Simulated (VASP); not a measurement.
Input of a VASP 6.6.1 run:

INCAR

```
PREC = Accurate
ENCUT = 520
EDIFF = 1E-8
ISMEAR = 0
SIGMA = 0.01
LREAL = False
LASPH = True
NELM = 100
ALGO = Normal
ISIF = 2
LWAVE = False
LCHARG = False
METAGGA = R2SCAN
LMIXTAU = True
LCALCEPS = True
```

The input KPOINTS:

```
Automatic mesh
0
Gamma
  6 6 6
```

The input POSCAR:

```
PbS
1.0
    0.0000000000      3.3009774936      3.3009774936
    3.3009774936      0.0000000000      3.3009774936
    3.3009774936      3.3009774936      0.0000000000
Pb S
1 1
Direct
    0.0000000000      0.0000000000      0.0000000000
    0.2500000000      0.2500000000      0.2500000000
```

Potentials or basis: VASP PAW PBE potentials, release 64 (Pb_d, S).

Run with:

```console
$ cat potpaw_PBE.64/Pb_d/POTCAR potpaw_PBE.64/S/POTCAR > POTCAR
$ mpirun -np 1 vasp_std > vasp.out
```

Estimate the electronic dielectric tensor (diagonal).

6.44.

Predict the Born charges (mean of the diagonal).

Pb +2.44; S -2.44 e.

Predict the band gap on the k mesh.

1.07 eV (least direct gap 1.44 eV).

Electronic dielectric tensor:
```
6.44 0.00 0.00
0.00 6.44 0.00
0.00 0.00 6.44
```

Caveat: spin-orbit coupling is left out, which moves the levels of the heavy elements. A k mesh can miss the band edges.

Cost: the VASP run behind this (2 atoms in its input) took 33 min of wall time on one MPI rank of Intel Xeon Platinum 8488C (Sapphire Rapids). The host was shared with other jobs, which can slow a run.

Follow-up:

There is a warning in the output of the VASP run above:

```
One or more components of EFIELD_PEAD are too large for comfort. In
all probability, you are too near to the onset of Zener tunneling.
Possible SOLUTIONS:
) Choose a smaller electric field.
) Use a less dense grid of k-points.
```

The finite field is too strong for this gap and k mesh. Near the onset of Zener tunnelling the polarised state is no longer stable, and the response needn't be linear. A weaker field also needs a tight EDIFF, as the signal shrinks with it.

The run was repeated with this line in the INCAR, all else as before:

```
EFIELD_PEAD = 0.002 0.002 0.002
```

The warning no longer appears.

|  | first run | second run |
| --- | --- | --- |
| electronic dielectric constant, mean of the diagonal | 6.44 | 6.48 |
| largest Born charge in size, mean of the diagonal (e) | 2.44 | 2.55 |

With the change the largest Born charge rises by 0.11 e. The weaker field's signal is nearer the noise of the electronic convergence, so the difference is a guide to the uncertainty rather than a correction.

Both runs used VASP 6.6.1, the later one in a build with local bug fixes that don't change this comparison. The second took 20 min on one core of an Intel Xeon 6975P-C, on a shared host.
